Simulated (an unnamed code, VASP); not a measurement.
# AlPt2 (Pt-Al-Pt stack, (100) layers) in two plane-wave programs, part 2 of 2

Wanted: the spread between two codes on one cell, functional and k mesh. The structure shown is the start of the unnamed-code relaxation below; VASP solves that cell, so the two are compared at the walk's first step.

VASP 6.6.1 and the unnamed code.

So far. Step 3 (VASP: single point, PBEsol, start cell, pair 1): The run ends at a pressure of -5.33 GPa, with forces up to 2.6 eV/Å.

## 5. The unnamed code: relaxation, PBEsol

Level of this step: the unnamed code beside VASP: Kohn-Sham DFT, plane waves, PBEsol (unnamed code).

The two programs are compared at the cell with which this relaxation starts, whose forces are those of its first step.

The structure compared here is the start of the unnamed-code relaxation; VASP solves that cell, so the two are compared at the walk's first step.

Input file input.yaml:

```yaml
crystal:
  lattice:
    - [2.7680269972, 0.0, 0.0]
    - [0.0, 2.7680269972, 0.0]
    - [0.0, 0.0, 31.9000003]
  atoms:
    - { symbol: Pt, position: [0.0, 0.0, 0.1843988802] }
    - { symbol: Al, position: [0.5, 0.5, 0.2358934147] }
    - { symbol: Pt, position: [0.0, 0.0, 0.2873879492] }
  periodic: [true, true, false]
kpoints:
  mp_grid: { grid: [10, 10, 1] }
hamiltonian:
  xc: pbesol
  pseudopotentials: { kind: paw, paw: { folder: soft_1 }, xc_functional: pbe }
scf:
  occupations: { method: gaussian, width: 0.1 }
output:
  forces: true
  stress: true
  eigenvalues: true
relax:
  adjacent_minimum: "off"
  f_tol: 0.005
  max_steps: 80
  cell: { stress_2d_tol: 0.02 }
```

On the command line:

```console
$ dft run input.yaml --threads 4 --pin off --max-ram 12288MiB --backend cpu --events-out ev --progress --plain --runs-dir out
```

Numbers of over 12 decimals in the logs are rounded to 6 here.

The log of the run:

```text
[...]
Crystal: 3 atoms, lattice volume = 244.417 Å³
Basis set: ecut = 420 eV, 4871 PW (Γ), exchange–correlation on 40×40×432 points (8 copies of the dense FFT grid, shifted against one another)
Bands: 24, of which v1, the nominal top of the filled ones, is band 20 counted from 1 (19 counted from 0)
Symmetry: 16 space group operations
[...]
k-points: 21 of 100
[...]
k-point 20: bands = [... 16 lower, -4.3062, -4.2938, -3.4885, -3.4885, -1.0182, -0.7115, -0.7115, -0.6519]
--- Relaxed structure (3 steps of the walk, 3 accepted, 1 SCFs on fresh bases) ---
[...]
cell:  # Å, volume = 242.4262 Å³
    - [2.756731, 0.0, 0.0]
    - [0.0, 2.756731, 0.0]
    - [0.0, 0.0, 31.9000003]
  atoms:
    - { symbol: Pt, position: [0, 0, 0.183927] }
    - { symbol: Al, position: [0.5, 0.5, 0.235893] }
    - { symbol: Pt, position: [0, 0, 0.287860] }
[key lines of the parts left out:]
SCF converged after 7 iterations
Free energy (F): -25296.326210 eV
Fermi energy:    -5.275397 eV
P = ½ c Tr σ = -0.0082 N/m
```

It took 12 s on 4 threads of Arm Neoverse V1, shared host; peak memory 0.57 GiB.

## 6. VASP: single point, PBEsol, start cell, pair 2

The same cell, functional, mesh and smearing now go to VASP, with its own data sets.

Input file INCAR:

```
SYSTEM = AlPt2
PREC = Accurate
ENCUT = 400
EDIFF = 1E-06
NELM = 120
ISMEAR = 0
SIGMA = 0.1
LREAL = .FALSE.
ALGO = Normal
GGA = PS
NBANDS = 17
LASPH = .TRUE.
LORBIT = 11
LWAVE = .FALSE.
LCHARG = .FALSE.
ISIF = 2
LDIPOL = .TRUE.
IDIPOL = 3
DIPOL = 0.5 0.5 0.236
LVHAR = .TRUE.
GGA_COMPAT = .FALSE.
NELMDL = -8
KPAR = 2
```

Input file POSCAR:

```
AlPt2
1.0
    2.7680270000      0.0000000000      0.0000000000
    0.0000000000      2.7680270000      0.0000000000
    0.0000000000      0.0000000000     31.9000000000
Pt Al
2 1
Direct
    0.9999998194      0.9999998194      0.1843988714
    0.9999998194      0.9999998194      0.2873879623
    0.4999998194      0.4999998194      0.2358934169
```

Input file KPOINTS:

```
Automatic mesh
0
Gamma
10 10 1
0 0 0
```

Potentials, in the order of the species: Pt and Al (PBE family, release 64).

On the command line:

```console
$ mpirun -np 2 vasp_std
```

The log of the run:

```text
[banner, memory and clock lines left out]
running    2 mpi-ranks, on    1 nodes
[...]
[... a notice as in an earlier step ...]

 LDA part: xc-table for (Slater+PW92), standard interpolation
 POSCAR, INCAR and KPOINTS ok, starting setup
[...]
entering main loop
       N       E                     dE             d eps       ncg     rms          rms(c)
DAV:   1     0.149560186163E+03    0.14956E+03   -0.69640E+03   714   0.796E+02
DAV:   2    -0.118154399456E+02   -0.16138E+03   -0.15244E+03  1123   0.174E+02
DAV:   3    -0.205995830277E+02   -0.87841E+01   -0.86089E+01   840   0.502E+01
DAV:   4    -0.207260382629E+02   -0.12646E+00   -0.12634E+00  1142   0.641E+00
[...]
DAV:  22    -0.190395237222E+02   -0.37020E-05   -0.86669E-08   648   0.743E-04    0.310E-04
DAV:  23    -0.190395251870E+02   -0.14647E-05   -0.30863E-08   580   0.426E-04    0.706E-05
DAV:  24    -0.190395254775E+02   -0.29049E-06   -0.45241E-09   612   0.230E-04
   1 F= -.19039525E+02 E0= -.19036607E+02  d E =-.583664E-02
```

Parts of OUTCAR (step 6):

```text
  Total       -0.3214807     -0.3214807      0.3406207      0.0000000     -0.0000000      0.0000000
  in kB       -2.1073378     -2.1073378      2.2328021      0.0000000     -0.0000000      0.0000000
  external PRESSURE =      -0.6606245 kB  Pullay stress =       0.0000000 kB

 POSITION                                       TOTAL-FORCE (eV/Angst)
 -----------------------------------------------------------------------------------
      2.76803      2.76803      5.88232         0.000000      0.000000     -0.111363
      2.76803      2.76803      9.16768         0.000000      0.000000      0.111363
      1.38401      1.38401      7.52500         0.000000      0.000000      0.000000
 -----------------------------------------------------------------------------------
    total drift:                                0.000223      0.000223      0.000007

  FREE ENERGIE OF THE ION-ELECTRON SYSTEM (eV)
  ---------------------------------------------------
  free  energy   TOTEN  =       -19.0395254775 eV

  energy  without entropy=      -19.0336888412  energy(sigma->0) =      -19.03660716

[... 3 further parts left out ...]
[key lines of the parts left out:]
E-fermi :  -2.5146
```

The run ends at a pressure of -0.07 GPa, with forces up to 0.11 eV/Å.

## 7. Side by side

What differs besides the data sets and the points named for the pairs above, as far as they apply: the data sets hold 39 valence electrons in the unnamed code (on its PAW soft_1 files) and 23 in VASP. Total energies have different zeros and are not compared.

Forces (eV/Å; atoms numbered as in POSCAR):

```tsv
atom	unnamed code x, y, z	VASP x, y, z
Pt1	0.000, 0.000, -0.091	0.000, 0.000, -0.111
Pt2	0.000, 0.000, 0.091	0.000, 0.000, 0.111
Al3	0.000, 0.000, 0.000	0.000, 0.000, 0.000
```

The forces differ by 9.6 meV/Å r.m.s., which is 18.3 % of the r.m.s. force of 0.052 eV/Å (both taken over all components). Where the cell holds vacuum, a pressure given here is an average over it and none of the material.

## 8. The unnamed code: relaxation, PBEsol

The two programs are compared at the cell with which this relaxation starts, whose forces are those of its first step.

The structure compared here is the start of the unnamed-code relaxation; VASP solves that cell, so the two are compared at the walk's first step.

input.yaml, the sections that differ from step 5:

```yaml
crystal:
  lattice:
    - [2.7567310171, 0.0, 0.0]
    - [0.0, 2.7567310171, 0.0]
    - [0.0, 0.0, 31.9000003]
  atoms:
    - { symbol: Pt, position: [0.0, 0.0, 0.1839272955] }
    - { symbol: Al, position: [0.5, 0.5, 0.2358934147] }
    - { symbol: Pt, position: [0.0, 0.0, 0.2878595339] }
  periodic: [true, true, false]
kpoints:
  mp_grid: { grid: [9, 9, 1] }
scf:
  occupations: { method: methfessel_paxton, width: 0.2 }
relax:
  adjacent_minimum: "off"
  f_tol: 0.001
  max_steps: 60
  cell: { stress_2d_tol: 0.002 }
# hamiltonian, output: as in step 5
```

On the command line:

```console
$ dft run input.yaml --threads 4 --pin off --max-ram 12288MiB --backend cpu --events-out ev --progress --plain --runs-dir out
```

The log of the run:

```text
[...]
Crystal: 3 atoms, lattice volume = 242.426 Å³
Basis set: ecut = 420 eV, 4831 PW (Γ), exchange–correlation on 40×40×432 points (8 copies of the dense FFT grid, shifted against one another)
Bands: 24, of which v1, the nominal top of the filled ones, is band 20 counted from 1 (19 counted from 0)
Symmetry: 16 space group operations
[...]
k-points: 15 of 81
[...]
k-point 14: bands = [... 16 lower, -5.0766, -4.8794, -4.2185, -2.9290, -1.8914, -0.7672, -0.1843, -0.1294]
--- Relaxed structure (5 steps of the walk, 5 accepted, 1 SCFs on fresh bases) ---
[...]
cell:  # Å, volume = 240.0984 Å³
    - [2.743464, 0, 0.0]
    - [0, 2.743464, 0.0]
    - [0.0, 0.0, 31.9000003]
  atoms:
    - { symbol: Pt, position: [0, 0, 0.183397] }
    - { symbol: Al, position: [0.500000, 0.500000, 0.235893] }
    - { symbol: Pt, position: [0, 0, 0.288390] }
[key lines of the parts left out:]
SCF converged after 7 iterations
Free energy (F): -25296.347010 eV
Fermi energy:    -5.304598 eV
P = ½ c Tr σ = 0.0018 N/m
```

Elapsed: 12 s, on 4 threads of Arm Neoverse V1, shared host; peak memory 0.56 GiB.

## 9. VASP: single point, PBEsol, start cell, pair 3

The same cell, functional, mesh and smearing now go to VASP, with its own data sets.

INCAR, as its differences from that of step 6:

```diff
@@ -5,4 +5,4 @@
 NELM = 120
-ISMEAR = 0
-SIGMA = 0.1
+ISMEAR = 1
+SIGMA = 0.2
 LREAL = .FALSE.
```

Input file POSCAR:

```
AlPt2
1.0
    2.7567310000      0.0000000000      0.0000000000
    0.0000000000      2.7567310000      0.0000000000
    0.0000000000      0.0000000000     31.9000000000
Pt Al
2 1
Direct
    0.0000001814      0.0000001814      0.1839273040
    0.0000001814      0.0000001814      0.2878595297
    0.5000001814      0.5000001814      0.2358934169
```

Input file KPOINTS:

```
Automatic mesh
0
Gamma
9 9 1
0 0 0
```

On the command line:

```console
$ mpirun -np 2 vasp_std
```

The log of the run:

```text
[... set-up lines as in an earlier step ...]
 entering main loop
       N       E                     dE             d eps       ncg     rms          rms(c)
DAV:   1     0.147416942204E+03    0.14742E+03   -0.69492E+03   518   0.794E+02
DAV:   2    -0.116653765421E+02   -0.15908E+03   -0.15040E+03   777   0.177E+02
DAV:   3    -0.206729390746E+02   -0.90076E+01   -0.88047E+01   650   0.508E+01
DAV:   4    -0.208059892539E+02   -0.13305E+00   -0.13310E+00   756   0.664E+00
[...]
DAV:  22    -0.190590934199E+02   -0.40105E-05   -0.93349E-08   424   0.788E-04    0.363E-04
DAV:  23    -0.190590946586E+02   -0.12387E-05   -0.21718E-08   402   0.372E-04    0.116E-04
DAV:  24    -0.190590950097E+02   -0.35111E-06   -0.49530E-09   429   0.194E-04
   1 F= -.19059095E+02 E0= -.19057797E+02  d E =-.389274E-02
```

Parts of OUTCAR (step 9):

```text
  Total       -0.4221174     -0.4221174      0.3787388      0.0000000      0.0000000      0.0000000
  in kB       -2.7897444     -2.7897444      2.5030578      0.0000000      0.0000000      0.0000000
  external PRESSURE =      -1.0254770 kB  Pullay stress =       0.0000000 kB

 POSITION                                       TOTAL-FORCE (eV/Angst)
 -----------------------------------------------------------------------------------
      0.00000      0.00000      5.86728         0.000000      0.000000     -0.121799
      0.00000      0.00000      9.18272         0.000000      0.000000      0.121799
      1.37837      1.37837      7.52500         0.000000     -0.000000      0.000000
 -----------------------------------------------------------------------------------
    total drift:                               -0.000206     -0.000206      0.000085

  FREE ENERGIE OF THE ION-ELECTRON SYSTEM (eV)
  ---------------------------------------------------
  free  energy   TOTEN  =       -19.0590950097 eV

  energy  without entropy=      -19.0552022737  energy(sigma->0) =      -19.05779743

[... 1 part as in an earlier step ...]

[... 2 further parts left out ...]
[key lines of the parts left out:]
E-fermi :  -2.5073
```

The run ends at a pressure of -0.10 GPa, with forces up to 0.12 eV/Å.

## 10. Differences

What differs besides the data sets and the points named for the pairs above, as far as they apply: the data sets hold 39 valence electrons in the unnamed code (on its PAW soft_1 files) and 23 in VASP. Total energies have different zeros and are not compared.

Forces (eV/Å; atoms numbered as in POSCAR):

```tsv
atom	unnamed code x, y, z	VASP x, y, z
Pt1	0.000, 0.000, -0.103	0.000, 0.000, -0.122
Pt2	0.000, 0.000, 0.103	0.000, 0.000, 0.122
Al3	0.000, 0.000, 0.000	0.000, 0.000, 0.000
```

The forces differ by 8.6 meV/Å r.m.s., which is 15.0 % of the r.m.s. force of 0.057 eV/Å (both taken over all components). Where the cell holds vacuum, a pressure given here is an average over it and none of the material.

## 11. Results

| Quantity | Value |
| --- | --- |
| r.m.s. force difference (single point, PBEsol, start cell, pair 1) | 0.13 % of the r.m.s. force |
| r.m.s. force difference (single point, PBEsol, start cell, pair 2) | 9.6 meV/Å |
| r.m.s. force difference (single point, PBEsol, start cell, pair 3) | 8.6 meV/Å |

The r.m.s. force difference is 9.6 meV/Å (single point, PBEsol, start cell, pair 2), within the 12 meV/Å picked in this series as the mark of a large difference. The data sets hold unlike numbers of valence electrons (39 in the unnamed code and 23 in VASP), so part of the differences may come from the potentials. 3 further pairs of this series are not shown here. How closely two codes agree says nothing of how well the functional describes the real material.

[Lines on the potential files, build, host, timing and source positions are cut from VASP's logs without a mark.]

[Logs are printed without paths, hosts, clocks, repeated set-up lines and the standing remarks that a program may print on its own settings, such as how far it seeks lower states.]

[Hosts, paths, dates, database ids (printed as entryN), source tags and the programs' standing remarks are cut or masked in the printed files.]
